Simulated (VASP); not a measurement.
# NaF in VASP: further runs

The runs below take NaF through single point, with r2SCAN, PBE.

All numbers are computed with VASP 6.6.1; they aren't measurements. Logs are shortened: lines on timing, memory, paths and dates and some standing lists are left out, and cuts for length are marked.

**1. The cell of the first run**

It takes space group Fm-3m (No. 225, cubic). The conventional cell has a = 4.818 Å, b = 4.818 Å, c = 4.818 Å, α = 90.00°, β = 90.00°, γ = 90.00°. Na (site symmetry m-3m) has 6 F at 2.41 Å within 3.2 Å. Within 3.2 Å of F (site symmetry m-3m) lie 6 Na at 2.41 Å.

**2. Single point, r2SCAN (strain +4.9%)**

POSCAR

```
NaF
1.0
    0.0000000000      2.4088877442      2.4088877442
    2.4088877442      0.0000000000      2.4088877442
    2.4088877442      2.4088877442      0.0000000000
Na F
1 1
Direct
    0.0000000000      0.0000000000      0.0000000000
    0.5000000000      0.5000000000      0.5000000000
```

INCAR.step1

```
PREC = Accurate
ENCUT = 660
ISMEAR = 0
SIGMA = 0.01
LREAL = F
LASPH = T
NELM = 120
NBANDS = 15
GGA = PE
ALGO = Normal
EDIFF = 1E-5
LWAVE = T
LCHARG = F
GGA_COMPAT = F
```

INCAR.step2

```
PREC = Accurate
ENCUT = 660
EDIFF = 1E-6
ISMEAR = 0
SIGMA = 0.01
LREAL = F
LASPH = T
NELM = 120
ALGO = Normal
ISIF = 2
LWAVE = F
LCHARG = F
METAGGA = R2SCAN
LMIXTAU = T
NBANDS = 15
ISTART = 1
GGA_COMPAT = F
```

KPOINTS

```
Automatic mesh
0
Gamma
  10 10 10
```

Potentials or basis: VASP PAW PBE potentials, release 64 (Na_sv, F).

Run with:

```sh
cat potpaw_PBE.64/Na_sv/POTCAR potpaw_PBE.64/F/POTCAR > POTCAR
cp INCAR.step1 INCAR
mpirun -np 1 vasp_std > vasp.out
cp INCAR.step2 INCAR
mpirun -np 1 vasp_std > vasp.out
```

OUTCAR:

```text
PREC = Accurate
   ENCUT = 660
   EDIFF = 1E-6
   ISMEAR = 0
   LREAL = F
   LASPH = T
   NELM = 120
   ISIF = 2
   METAGGA = R2SCAN
   ISTART = 1

 ion  position               nearest neighbor table
   1  0.000  0.000  0.000-
   2  0.500  0.500  0.500-

  LATTYP: Found a face centered cubic cell.
 ALAT       =     4.8177754884

  Lattice vectors:

 A1 = (   0.0000000000,   2.4088877442,   2.4088877442)
 A2 = (   2.4088877442,   0.0000000000,   2.4088877442)
 A3 = (   2.4088877442,   2.4088877442,   0.0000000000)

Analysis of symmetry for initial positions (statically):
=====================================================================
 Subroutine PRICEL returns:
 Original cell was already a primitive cell.

 Routine SETGRP: Setting up the symmetry group for a
 face centered cubic supercell.

 Subroutine GETGRP returns: Found 48 space group operations
 (whereof 48 operations were pure point group operations)
 out of a pool of 48 trial point group operations.

The static configuration has the point symmetry O_h .

Analysis of symmetry for dynamics (positions and initial velocities):
=====================================================================
 Subroutine PRICEL returns:
 Original cell was already a primitive cell.

 Routine SETGRP: Setting up the symmetry group for a
 face centered cubic supercell.

 Subroutine GETGRP returns: Found 48 space group operations
 (whereof 48 operations were pure point group operations)
 out of a pool of 48 trial point group operations.

The dynamic configuration has the point symmetry O_h .

 Subroutine INISYM returns: Found 48 space group operations
 (whereof 48 operations are pure point group operations),
 and found     1 'primitive' translations

----------------------------------------------------------------------------------------

                                     Primitive cell

  volume of cell :      27.9563

  direct lattice vectors                    reciprocal lattice vectors
     0.000000000  2.408887744  2.408887744    -0.207564674  0.207564674  0.207564674
     2.408887744  0.000000000  2.408887744     0.207564674 -0.207564674  0.207564674
     2.408887744  2.408887744  0.000000000     0.207564674  0.207564674 -0.207564674

  length of vectors
     3.406681718  3.406681718  3.406681718     0.359512562  0.359512562  0.359512562

  position of ions in fractional coordinates (direct lattice)
     0.000000000  0.000000000  0.000000000
     0.500000000  0.500000000  0.500000000

  ion indices of the primitive-cell ions
   primitive index   ion index
                 1           1
                 2           2

----------------------------------------------------------------------------------------

 KPOINTS: Automatic mesh

Automatic generation of k-mesh.
 Grid dimensions read from file:
 generate k-points for:   10   10   10

 Generating k-lattice:

  Cartesian coordinates                     Fractional coordinates (reciprocal lattice)
    -0.020756467  0.020756467  0.020756467     0.100000000  0.000000000  0.000000000
     0.020756467 -0.020756467  0.020756467     0.000000000  0.100000000  0.000000000
     0.020756467  0.020756467 -0.020756467     0.000000000  0.000000000  0.100000000

  Length of vectors
     0.035951256  0.035951256  0.035951256

  Shift w.r.t. Gamma in fractional coordinates (k-lattice)
     0.000000000  0.000000000  0.000000000

 Subroutine IBZKPT returns following result:
 ===========================================

 Found     47 irreducible k-points:

 Following reciprocal coordinates:
            Coordinates               Weight
  0.000000  0.000000  0.000000      1.000000
  0.100000  0.000000  0.000000      8.000000
  0.200000  0.000000  0.000000      8.000000
  0.300000  0.000000  0.000000      8.000000
  0.400000  0.000000  0.000000      8.000000
  0.500000  0.000000  0.000000      4.000000
[... 16 lines left out ...]
  0.300000  0.300000  0.000000      6.000000
  0.400000  0.300000  0.000000     24.000000
 [... further k-points ...]
   k-points           NKPTS =     47   k-points in BZ     NKDIM =     47   number of bands    NBANDS=     15
   number of dos      NEDOS =    301   number of ions     NIONS =      2
   total plane-waves  NPLWV =  27000
   dimension x,y,z NGX =    30 NGY =   30 NGZ =   30
   dimension x,y,z NGXF=    60 NGYF=   60 NGZF=   60
   ions per type =               1   1
   NGX,Y,Z   is equivalent  to a cutoff of  14.64, 14.64, 14.64 a.u.
   NGXF,Y,Z  is equivalent  to a cutoff of  29.28, 29.28, 29.28 a.u.
 SYSTEM =  unknown system
   PREC   = accura    normal or accurate (medium, high low for compatibility)
   ISTART =      1    job   : 0-new  1-cont  2-samecut
   ICHARG =      0    charge: 1-file 2-atom 10-const
   ISPIN  =      1    spin polarized calculation?
   LNONCOLLINEAR =      F non collinear calculations
   LSORBIT =      F    spin-orbit coupling
   LASPH  =      T    aspherical Exc in radial PAW
   ENCUT  =  660.0 eV  48.51 Ry    6.96 a.u.   7.14  7.14  7.14*2*pi/ulx,y,z
   NELM   =    120;   NELMIN=  2; NELMDL=  0     # of ELM steps
   EDIFF  = 0.1E-05   stopping-criterion for ELM
   LREAL  =      F    real-space projection
   EDIFFG = 0.1E-04   stopping-criterion for IOM
   NSW    =      0    number of steps for IOM
   IBRION =     -1    ionic relax: 0-MD 1-quasi-New 2-CG
   NFREE  =      0    steps in history (QN), initial steepest desc. (CG)
   ISIF   =      2    stress and relaxation
   ISYM   =      2    0-nonsym 1-usesym 2-fastsym
   POTIM  = 0.5000    time-step for ionic-motion
   TEBEG  =    0.0;   TEEND  =   0.0 temperature during run
   PSTRESS=    0.0 pullay stress
   NELECT =      16.0000    total number of electrons
   NUPDOWN=      -1.0000    fix difference up-down
   EMIN   =  10.00;   EMAX   =-10.00  energy-range for DOS
   EFERMI =   0.00;   METHOD = LEGACY
   ISMEAR =     0;   SIGMA  =   0.01  broadening in eV -4-tet -1-fermi 0-gaus
   EFERMI_NEDOS =   21; number of points for ismear=-14 and -15
   IALGO  =     38    algorithm
   IMIX   =      4    mixing-type and parameters
     AMIX     =   0.40;   BMIX     =  1.00
     AMIX_MAG =   1.60;   BMIX_MAG =  1.00
  volume/ion in A,a.u.               =      13.98        94.33
  Fermi-wavevector in a.u.,A,eV,Ry     =   1.359215  2.568545 25.136305  1.847466
  Thomas-Fermi vector in A             =   2.485982
   LORBIT       =      0    0 simple, 1 ext, 2 COOP (PROOUT), +10 PAW based schemes
   METAGGA = R2SCAN    functional components
   LHFCALC =     F    Hartree Fock is set to
   AEXX    =    0.0000 exact exchange contribution
   IVDW    =     0    specifies the selected vdW correction
   LEPSILON=     F    determine dielectric tensor
   LRPA    =     F    only Hartree local field effects (RPA)
 non-spin polarized calculation
 Gauss-broadening in eV      SIGMA  =   0.01
  energy-cutoff  :      660.00
  volume of cell :       27.96
 maximum number of plane-waves:      1091
 NGX is ok and might be reduce to    30
   NGX = 15   NGY = 15   NGZ = 15

 number of electron      15.9999994 magnetization

 Free energy of the ion-electron system (eV)
  ---------------------------------------------------
  ext. energy  EPLUGINS =         0.00000000
  ---------------------------------------------------
  free energy    TOTEN  =       -12.49720888 eV

  energy without entropy =      -12.49720888  energy(sigma->0) =      -12.49720888

 E-fermi :  -2.6567     XC(G=0):  -8.9554

 val. band max:       -2.8111309421   @ k =   0.0000   0.0000   0.0000
 cond. band min:       3.7083695971   @ k =   0.0000   0.0000   0.0000
 fundamental gap:      6.5195005392
 Fermi energy:        -2.6566728005

 k-point     1 :       0.0000    0.0000    0.0000
  band No.  band energies     occupation
      1     -52.2654      2.00000
      2     -22.9321      2.00000
      3     -22.6456      2.00000
      4     -22.6456      2.00000
      5     -22.6456      2.00000
      6      -2.8111      2.00000
      7      -2.8111      2.00000
      8      -2.8111      2.00000
      9       3.7084      0.00000
     10      16.3952      0.00000
     11      16.3952      0.00000
     12      16.3952      0.00000
     13      18.5363      0.00000
     14      21.4765      0.00000
     15      21.4765      0.00000

 k-point     2 :       0.1000    0.0000    0.0000
  band No.  band energies     occupation
      1     -52.2647      2.00000
      2     -23.0189      2.00000
      3     -22.6465      2.00000
      4     -22.6465      2.00000
      5     -22.5493      2.00000
      6      -2.9702      2.00000
      7      -2.8307      2.00000
      8      -2.8307      2.00000
      9       4.0338      0.00000
     10      15.0206      0.00000
     11      16.5283      0.00000
     12      16.5283      0.00000
     13      19.9935      0.00000
     14      20.9581      0.00000
     15      20.9581      0.00000

 k-point     3 :       0.2000    0.0000    0.0000
  band No.  band energies     occupation
      1     -52.2630      2.00000
      2     -23.1548      2.00000
      3     -22.6481      2.00000
      4     -22.6481      2.00000
      5     -22.3917      2.00000
      6      -3.3427      2.00000
      7      -2.8813      2.00000
      8      -2.8813      2.00000
      9       4.8913      0.00000
     10      13.2484      0.00000
     11      16.8552      0.00000
     12      16.8552      0.00000
     13      20.2473      0.00000
     14      20.2473      0.00000
     15      21.0751      0.00000
[... 343 lines left out ...]
 k-point    23 :       0.3000    0.3000    0.0000
  band No.  band energies     occupation
      1     -52.2596      2.00000
      2     -23.1047      2.00000
      3     -22.6674      2.00000
      4     -22.6674      2.00000
      5     -22.4008      2.00000
      6      -3.6956      2.00000
      7      -3.0467      2.00000
      8      -3.0467      2.00000
      9       6.7935      0.00000
     10      11.8627      0.00000
     11      15.0452      0.00000
     12      16.6095      0.00000
     13      16.6095      0.00000
     14      22.4438      0.00000
     15      23.6599      0.00000

 k-point    24 :       0.4000    0.3000    0.0000
  band No.  band energies     occupation
      1     -52.2582      2.00000
      2     -23.0824      2.00000
      3     -22.6754      2.00000
      4     -22.6707      2.00000
      5     -22.4108      2.00000
      6      -3.7988      2.00000
      7      -3.1362      2.00000
      8      -3.0903      2.00000
      9       7.7723      0.00000
     10      11.3010      0.00000
     11      13.9206      0.00000
     12      16.6538      0.00000
     13      16.6898      0.00000
     14      22.2395      0.00000
     15      23.9366      0.00000

 [... further k-points ...]

------------------------ aborting loop because EDIFF is reached ----------------------------------------

  FORCE on cell =-STRESS in cart. coord.  units (eV):
  Direction    XX          YY          ZZ          XY          YZ          ZX
  --------------------------------------------------------------------------------------
  -------------------------------------------------------------------------------------
  Total       -1.6295655     -1.6295655     -1.6295655     -0.0000000     -0.0000000      0.0000000
  in kB      -93.3905039    -93.3905039    -93.3905039     -0.0000000     -0.0000000      0.0000000
  external PRESSURE =     -93.3905039 kB  Pullay stress =       0.0000000 kB

 VOLUME and BASIS-vectors are now :
 -----------------------------------------------------------------------------
  energy-cutoff  :      660.00
  volume of cell :       27.96
      direct lattice vectors                 reciprocal lattice vectors
     0.000000000  2.408887744  2.408887744    -0.207564674  0.207564674  0.207564674
     2.408887744  0.000000000  2.408887744     0.207564674 -0.207564674  0.207564674
     2.408887744  2.408887744  0.000000000     0.207564674  0.207564674 -0.207564674

 POSITION                                       TOTAL-FORCE (eV/Angst)
 -----------------------------------------------------------------------------------
      0.00000      0.00000      0.00000        -0.000000      0.000000     -0.000000
      2.40889      2.40889      2.40889         0.000000     -0.000000      0.000000
 -----------------------------------------------------------------------------------
    total drift:                                0.000000      0.000000      0.000000

  FREE ENERGIE OF THE ION-ELECTRON SYSTEM (eV)
  ---------------------------------------------------
  free  energy   TOTEN  =       -12.4972088839 eV

  energy  without entropy=      -12.4972088839  energy(sigma->0) =      -12.49720888
```

Run time: 1.8 min. Hardware: 1 thread of Intel Xeon Platinum 8488C (Sapphire Rapids), shared host; peak memory 0.17 GiB.

Results:

```
Free energy            : -12.4972 eV
Band gap on the k mesh : 6.52 eV
```

Caveat: the cell differs from its parent crystal (strain +4.9%); the cutoff is under 1.25 times the usual one of these potentials, so pressure, stress and relaxed cells hold a basis-set (Pulay) error; the PAW data sets were made with another functional, which shifts forces and pressure a little.

[end of part 1 of 2]

A closer look at the VASP input:

There is a fault in the input of one of the VASP runs behind these results (NaF, r2SCAN, 10×10×10 mesh, Na_sv). ENCUT = 660 eV leaves little margin over the default cutoff (ENMAX) of the Na_sv potential. An incomplete basis shows most in the stress, where it acts as a false pressure (Pulay stress), and so also in a relaxed cell. The usual choice for stresses is about 1.3 times the largest ENMAX.

The run was repeated with this line in the INCAR, and nothing else changed:

```
ENCUT = 840
```

|  | first run | second run |
| --- | --- | --- |
| pressure (GPa) | -9.34 | -5.74 |
| gap on the k mesh (eV) | 6.52 | 6.52 |

With the change the pressure rises by 3.60 GPa. As far as this setting goes, the second run's values are the better ones. The other settings and the input cell are as before, and weren't tested.

Both runs used VASP 6.6.1, the later one in a build with local bug fixes that don't change this comparison. The second took 65 s on one core of an Intel Xeon 6975P-C, on a shared host.
